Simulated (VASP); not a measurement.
# MgCdSn2O6 (Fm-3m) in VASP: further runs

Runs on MgCdSn2O6. Level: PBE. Tasks: single point.

Program: VASP 6.6.1. These are calculated values, not measurements. Logs are shortened: lines on timing, memory, paths and dates and some standing lists are left out, and cuts for length are marked.

**1. The cell of the first run**

Symmetry: Fm-3m, No. 225, cubic system. Conventional cell: a = 7.922 Å, b = 7.922 Å, c = 7.922 Å, α = 90.00°, β = 90.00°, γ = 90.00°. Within 3.7 Å of Mg (site symmetry m-3m) lie 12 O at 2.80 Å and 8 Sn at 3.43 Å. Cd (site symmetry m-3m) has 12 O at 2.80 Å and 8 Sn at 3.43 Å within 3.7 Å. Sn (site symmetry -43m) has 6 O at 1.98 Å within 2.6 Å. Within 2.6 Å of O (site symmetry mmm) lie 2 Sn at 1.98 Å.

**2. Single point, PBE**

Contents of INCAR:

```
SYSTEM = MgCdSn2O6
PREC     = Accurate       ! precision mode
ENCUT    = 600            ! plane-wave cutoff, eV
EDIFF    = 1E-6           ! SCF threshold, eV
ISMEAR   = 0              ! smearing method
SIGMA    = 0.1            ! smearing width, eV
LREAL    = .FALSE.        ! projectors in reciprocal space
LASPH    = .TRUE.         ! aspherical terms in the spheres
NELM     = 120            ! most SCF steps
ALGO     = Normal         ! electronic algorithm
ISIF     = 2              ! what is computed and relaxed
LWAVE    = .FALSE.        ! write WAVECAR
LCHARG   = .TRUE.         ! write CHGCAR
GGA      = PE             ! functional
LELF     = .TRUE.         ! ELF
LVHAR    = .TRUE.       
NBANDS   = 58             ! bands
GGA_COMPAT= .FALSE.
```

Contents of KPOINTS:

```
regular mesh
0
G
  4 4 4
  0 0 0
```

Contents of POSCAR:

```
MgCdSn2O6
1.0
    0.0000000000      3.9608324500      3.9608324500
    3.9608324500      0.0000000000      3.9608324500
    3.9608324500      3.9608324500      0.0000000000
Mg Cd Sn O
1 1 2 6
Direct
    0.5000000000      0.5000000000      0.5000000000
    0.0000000000      0.0000000000      0.0000000000
    0.7500000000      0.7500000000      0.7500000000
    0.2500000000      0.2500000000      0.2500000000
    0.5000000000      0.0000000000      0.0000000000
    0.0000000000      0.5000000000      0.0000000000
    0.0000000000      0.0000000000      0.5000000000
    0.0000000000      0.5000000000      0.5000000000
    0.5000000000      0.0000000000      0.5000000000
    0.5000000000      0.5000000000      0.0000000000
```

Potentials or basis: VASP PAW PBE potentials, release 64 (Mg_sv, Cd_sv_GW, Sn_d, O).

The run is started by

```bash
> cat potpaw_PBE.64/Mg_sv/POTCAR potpaw_PBE.64/Cd_sv_GW/POTCAR potpaw_PBE.64/Sn_d/POTCAR potpaw_PBE.64/O/POTCAR > POTCAR
> mpirun -np 1 vasp_std > vasp.out
```

OUTCAR:

```text
SYSTEM = MgCdSn2O6
   PREC = Accurate
   ENCUT = 600
   EDIFF = 1E-6
   ISMEAR = 0
   LREAL = .FALSE.
   LASPH = .TRUE.
   NELM = 120
   ISIF = 2
   GGA = PE

 ion  position               nearest neighbor table
   1  0.500  0.500  0.500-
   2  0.000  0.000  0.000-
   3  0.750  0.750  0.750-   5 1.98   6 1.98   7 1.98   8 1.98   9 1.98  10 1.98
   4  0.250  0.250  0.250-   5 1.98   6 1.98   7 1.98   8 1.98   9 1.98  10 1.98
   5  0.500  0.000  0.000-   3 1.98   4 1.98
   6  0.000  0.500  0.000-   3 1.98   4 1.98
   7  0.000  0.000  0.500-   3 1.98   4 1.98
   8  0.000  0.500  0.500-   3 1.98   4 1.98
   9  0.500  0.000  0.500-   3 1.98   4 1.98
  10  0.500  0.500  0.000-   3 1.98   4 1.98

  LATTYP: Found a face centered cubic cell.
 ALAT       =     7.9216649000

  Lattice vectors:

 A1 = (   0.0000000000,   3.9608324500,   3.9608324500)
 A2 = (   3.9608324500,   0.0000000000,   3.9608324500)
 A3 = (   3.9608324500,   3.9608324500,   0.0000000000)

Analysis of symmetry for initial positions (statically):
=====================================================================
 Subroutine PRICEL returns:
 Original cell was already a primitive cell.

 Routine SETGRP: Setting up the symmetry group for a
 face centered cubic supercell.

 Subroutine GETGRP returns: Found 48 space group operations
 (whereof 48 operations were pure point group operations)
 out of a pool of 48 trial point group operations.

The static configuration has the point symmetry O_h .

Analysis of symmetry for dynamics (positions and initial velocities):
=====================================================================
 Subroutine PRICEL returns:
 Original cell was already a primitive cell.

 Routine SETGRP: Setting up the symmetry group for a
 face centered cubic supercell.

 Subroutine GETGRP returns: Found 48 space group operations
 (whereof 48 operations were pure point group operations)
 out of a pool of 48 trial point group operations.

The dynamic configuration has the point symmetry O_h .

 Subroutine INISYM returns: Found 48 space group operations
 (whereof 48 operations are pure point group operations),
 and found     1 'primitive' translations

----------------------------------------------------------------------------------------

                                     Primitive cell

  volume of cell :     124.2766

  direct lattice vectors                    reciprocal lattice vectors
     0.000000000  3.960832450  3.960832450    -0.126236090  0.126236090  0.126236090
     3.960832450  0.000000000  3.960832450     0.126236090 -0.126236090  0.126236090
     3.960832450  3.960832450  0.000000000     0.126236090  0.126236090 -0.126236090

  length of vectors
     5.601462969  5.601462969  5.601462969     0.218647321  0.218647321  0.218647321

  position of ions in fractional coordinates (direct lattice)
     0.500000000  0.500000000  0.500000000
     0.000000000  0.000000000  0.000000000
     0.750000000  0.750000000  0.750000000
     0.250000000  0.250000000  0.250000000
     0.500000000  0.000000000  0.000000000
     0.000000000  0.500000000  0.000000000
     0.000000000  0.000000000  0.500000000
     0.000000000  0.500000000  0.500000000
     0.500000000  0.000000000  0.500000000
     0.500000000  0.500000000  0.000000000

  ion indices of the primitive-cell ions
   primitive index   ion index
                 1           1
                 2           2
                 3           3
                 4           4
                 5           5
                 6           6
                 7           7
                 8           8
                 9           9
                10          10

----------------------------------------------------------------------------------------

 KPOINTS: regular mesh

Automatic generation of k-mesh.
 Grid dimensions read from file:
 generate k-points for:    4    4    4

 Generating k-lattice:

  Cartesian coordinates                     Fractional coordinates (reciprocal lattice)
    -0.031559022  0.031559022  0.031559022     0.250000000  0.000000000  0.000000000
     0.031559022 -0.031559022  0.031559022     0.000000000  0.250000000  0.000000000
     0.031559022  0.031559022 -0.031559022     0.000000000  0.000000000  0.250000000

  Length of vectors
     0.054661830  0.054661830  0.054661830

  Shift w.r.t. Gamma in fractional coordinates (k-lattice)
     0.000000000  0.000000000  0.000000000

 Subroutine IBZKPT returns following result:
 ===========================================

 Found      8 irreducible k-points:

 Following reciprocal coordinates:
            Coordinates               Weight
  0.000000  0.000000  0.000000      1.000000
  0.250000  0.000000  0.000000      8.000000
  0.500000  0.000000  0.000000      4.000000
  0.250000  0.250000  0.000000      6.000000
  0.500000  0.250000  0.000000     24.000000
 -0.250000  0.250000  0.000000     12.000000
  0.500000  0.500000  0.000000      3.000000
 -0.250000  0.500000  0.250000      6.000000
   k-points           NKPTS =      8   k-points in BZ     NKDIM =      8   number of bands    NBANDS=     58
   number of dos      NEDOS =    301   number of ions     NIONS =     10
   total plane-waves  NPLWV = 110592
   dimension x,y,z NGX =    48 NGY =   48 NGZ =   48
   dimension x,y,z NGXF=    96 NGYF=   96 NGZF=   96
   ions per type =               1   1   2   6
   NGX,Y,Z   is equivalent  to a cutoff of  14.25, 14.25, 14.25 a.u.
   NGXF,Y,Z  is equivalent  to a cutoff of  28.49, 28.49, 28.49 a.u.
 SYSTEM =  MgCdSn2O6
   PREC   = accura    normal or accurate (medium, high low for compatibility)
   ISTART =      0    job   : 0-new  1-cont  2-samecut
   ICHARG =      2    charge: 1-file 2-atom 10-const
   ISPIN  =      1    spin polarized calculation?
   LNONCOLLINEAR =      F non collinear calculations
   LSORBIT =      F    spin-orbit coupling
   LASPH  =      T    aspherical Exc in radial PAW
   ENCUT  =  600.0 eV  44.10 Ry    6.64 a.u.  11.19 11.19 11.19*2*pi/ulx,y,z
   NELM   =    120;   NELMIN=  2; NELMDL= -5     # of ELM steps
   EDIFF  = 0.1E-05   stopping-criterion for ELM
   LREAL  =      F    real-space projection
   EDIFFG = 0.1E-04   stopping-criterion for IOM
   NSW    =      0    number of steps for IOM
   IBRION =     -1    ionic relax: 0-MD 1-quasi-New 2-CG
   NFREE  =      0    steps in history (QN), initial steepest desc. (CG)
   ISIF   =      2    stress and relaxation
   ISYM   =      2    0-nonsym 1-usesym 2-fastsym
   POTIM  = 0.5000    time-step for ionic-motion
   TEBEG  =    0.0;   TEEND  =   0.0 temperature during run
   PSTRESS=    0.0 pullay stress
   NELECT =      94.0000    total number of electrons
   NUPDOWN=      -1.0000    fix difference up-down
   EMIN   =  10.00;   EMAX   =-10.00  energy-range for DOS
   EFERMI =   0.00;   METHOD = LEGACY
   ISMEAR =     0;   SIGMA  =   0.10  broadening in eV -4-tet -1-fermi 0-gaus
   EFERMI_NEDOS =   21; number of points for ismear=-14 and -15
   IALGO  =     38    algorithm
   IMIX   =      4    mixing-type and parameters
     AMIX     =   0.40;   BMIX     =  1.00
     AMIX_MAG =   1.60;   BMIX_MAG =  1.00
  volume/ion in A,a.u.               =      12.43        83.87
  Fermi-wavevector in a.u.,A,eV,Ry     =   1.491607  2.818728 30.271472  2.224890
  Thomas-Fermi vector in A             =   2.604240
   LORBIT       =      0    0 simple, 1 ext, 2 COOP (PROOUT), +10 PAW based schemes
   GGA     = PE    functional components
   LHFCALC =     F    Hartree Fock is set to
   AEXX    =    0.0000 exact exchange contribution
   IVDW    =     0    specifies the selected vdW correction
   LEPSILON=     F    determine dielectric tensor
   LRPA    =     F    only Hartree local field effects (RPA)
 non-spin polarized calculation
 Gauss-broadening in eV      SIGMA  =   0.10
  energy-cutoff  :      600.00
  volume of cell :      124.28
 maximum number of plane-waves:      4184
 NGX is ok and might be reduce to    48
   NGX = 23   NGY = 23   NGZ = 23

 number of electron      94.0000009 magnetization

 Free energy of the ion-electron system (eV)
  ---------------------------------------------------
  ext. energy  EPLUGINS =         0.00000000
  ---------------------------------------------------
  free energy    TOTEN  =       -52.12411562 eV

  energy without entropy =      -52.12099988  energy(sigma->0) =      -52.12255775

 E-fermi :   5.2944     XC(G=0): -11.0890

 val. band max:        5.1790666861   @ k =   0.5000   0.5000   0.0000
 cond. band min:       5.2997253946   @ k =   0.0000   0.0000   0.0000
 fundamental gap:      0.1206587084
 Fermi energy:         5.2943798307

 k-point     1 :       0.0000    0.0000    0.0000
  band No.  band energies     occupation
      1     -96.3330      2.00000
      2     -71.1613      2.00000
      3     -57.4068      2.00000
      4     -57.4068      2.00000
      5     -57.4068      2.00000
      6     -37.9199      2.00000
[... 50 lines left out ...]
     57      15.2010      0.00000
     58      15.2054      0.00000

 k-point     2 :       0.2500    0.0000    0.0000
  band No.  band energies     occupation
      1     -96.3330      2.00000
      2     -71.1615      2.00000
      3     -57.4069      2.00000
      4     -57.4069      2.00000
      5     -57.4069      2.00000
      6     -37.9199      2.00000
[... 50 lines left out ...]
     57      14.2359      0.00000
     58      14.8405      0.00000

 k-point     3 :       0.5000    0.0000    0.0000
  band No.  band energies     occupation
      1     -96.3330      2.00000
      2     -71.1614      2.00000
      3     -57.4069      2.00000
      4     -57.4069      2.00000
      5     -57.4069      2.00000
      6     -37.9199      2.00000
[... 240 lines left out ...]
      3     -57.4070      2.00000
      4     -57.4069      2.00000
      5     -57.4069      2.00000
      6     -37.9199      2.00000
[... 50 lines left out ...]
     57      14.4096      0.00000
     58      16.2366      0.00000

 k-point     8 :      -0.2500    0.5000    0.2500
  band No.  band energies     occupation
      1     -96.3330      2.00000
      2     -71.1615      2.00000
      3     -57.4069      2.00000
      4     -57.4069      2.00000
      5     -57.4069      2.00000
      6     -37.9199      2.00000
[... 50 lines left out ...]
     57      13.8065      0.00000
     58      16.9118      0.00000

------------------------ aborting loop because EDIFF is reached ----------------------------------------

  FORCE on cell =-STRESS in cart. coord.  units (eV):
  Direction    XX          YY          ZZ          XY          YZ          ZX
  --------------------------------------------------------------------------------------
  -------------------------------------------------------------------------------------
  Total        8.1222755      8.1222755      8.1222755     -0.0000000     -0.0000000      0.0000000
  in kB      104.7125874    104.7125874    104.7125874     -0.0000000     -0.0000000      0.0000000
  external PRESSURE =     104.7125874 kB  Pullay stress =       0.0000000 kB

 VOLUME and BASIS-vectors are now :
 -----------------------------------------------------------------------------
  energy-cutoff  :      600.00
  volume of cell :      124.28
      direct lattice vectors                 reciprocal lattice vectors
     0.000000000  3.960832450  3.960832450    -0.126236090  0.126236090  0.126236090
     3.960832450  0.000000000  3.960832450     0.126236090 -0.126236090  0.126236090
     3.960832450  3.960832450  0.000000000     0.126236090  0.126236090 -0.126236090

 POSITION                                       TOTAL-FORCE (eV/Angst)
 -----------------------------------------------------------------------------------
      3.96083      3.96083      3.96083        -0.000000      0.000000      0.000000
      0.00000      0.00000      0.00000        -0.000000      0.000000      0.000000
      5.94125      5.94125      5.94125        -0.000000     -0.000000     -0.000000
      1.98042      1.98042      1.98042         0.000000      0.000000      0.000000
      0.00000      1.98042      1.98042        -0.000000      0.000000      0.000000
      1.98042      0.00000      1.98042        -0.000000      0.000000      0.000000
      1.98042      1.98042      0.00000        -0.000000      0.000000      0.000000
      3.96083      1.98042      1.98042        -0.000000      0.000000      0.000000
      1.98042      3.96083      1.98042        -0.000000      0.000000      0.000000
      1.98042      1.98042      3.96083        -0.000000      0.000000      0.000000
 -----------------------------------------------------------------------------------
    total drift:                               -0.000000      0.000000      0.000000

  FREE ENERGIE OF THE ION-ELECTRON SYSTEM (eV)
  ---------------------------------------------------
  free  energy   TOTEN  =       -52.1241156167 eV

  energy  without entropy=      -52.1209998834  energy(sigma->0) =      -52.12255775
```

Wall time 58 s (1 thread of Intel Xeon 6975P-C (Granite Rapids), shared host); peak memory 0.37 GiB.

What came out:

```yaml
Free_energy: -52.1241 eV
Pressure: 10.5 GPa
Band_gap_on_the_k_mesh: 0.12 eV (least direct gap 0.14 eV)
```

Caveat: the cutoff is under 1.25 times the usual one of these potentials, so pressure, stress and relaxed cells hold a basis-set (Pulay) error; the cell stands under pressure; spin-orbit coupling is left out, which moves the levels of the heavy elements. A k mesh can miss the band edges.

**3. Single point, PBE**

INCAR: that of step 2 with these lines changed.

```diff
@@ -2,3 +2,3 @@
 PREC     = Accurate       ! precision mode
-ENCUT    = 600            ! plane-wave cutoff, eV
+ENCUT    = 750            ! plane-wave cutoff, eV
 EDIFF    = 1E-6           ! SCF threshold, eV
```

KPOINTS is that of step 2.

POSCAR is that of step 2.

Potentials or basis: VASP PAW PBE potentials, release 64 (Mg_sv, Cd_sv_GW, Sn_d, O).

The run is started by

```bash
> cat potpaw_PBE.64/Mg_sv/POTCAR potpaw_PBE.64/Cd_sv_GW/POTCAR potpaw_PBE.64/Sn_d/POTCAR potpaw_PBE.64/O/POTCAR > POTCAR
> mpirun -np 1 vasp_std > vasp.out
```

It took 95 s on 1 thread of Intel Xeon 6975P-C (Granite Rapids), shared host; peak memory 0.41 GiB.

The run converged. Its results:

- Free energy: -52.1328 eV
- Pressure: 10.6 GPa
- Band gap on the k mesh: 0.12 eV (least direct gap 0.14 eV)

Levels at points of the mesh, in eV from the valence-band top:
| k point | band 43 | band 44 | band 45 | band 46 | band 47 | band 48 | band 49 | band 50 | band 51 | band 52 |
| --- | --- | --- | --- | --- | --- | --- | --- | --- | --- | --- |
| (0.00, 0.00, 0.00) | -0.54 | -0.54 | -0.02 | -0.02 | -0.02 | 0.12 | 2.10 | 2.91 | 8.06 | 8.06 |
| (0.50, 0.00, 0.00) | -0.71 | -0.63 | -0.62 | -0.58 | -0.58 | 2.78 | 3.88 | 5.79 | 5.82 | 7.43 |
| (0.50, 0.50, 0.00) | -1.43 | -1.00 | -1.00 | -0.56 | 0.00 | 3.40 | 4.64 | 5.22 | 6.97 | 7.18 |

Caveat: the cell stands under pressure; spin-orbit coupling is left out, which moves the levels of the heavy elements. A k mesh can miss the band edges.

Refining the calculation:

A setting needs another look in one of the VASP runs behind these results (MgCdSn2O6, PBE, 4×4×4 mesh, Mg_sv Cd_sv_GW Sn_d). ENCUT = 600 eV leaves little margin over the default cutoff (ENMAX) of the Mg_sv potential. An incomplete basis shows most in the stress, where it acts as a false pressure (Pulay stress), and so also in a relaxed cell. The usual choice for stresses is about 1.3 times the largest ENMAX.

The run was repeated with this line in the INCAR, all else as before:

```
ENCUT = 650
```

|  | first run | second run |
| --- | --- | --- |
| pressure (GPa) | 10.47 | 10.49 |
| gap on the k mesh (eV) | 0.12 | 0.12 |

Here the values hardly move, which could only be known by checking.

Both runs used VASP 6.6.1, the later one in a build with local bug fixes that don't change this comparison. The second took 113 s on one core of an Intel Xeon 6975P-C, on a shared host.
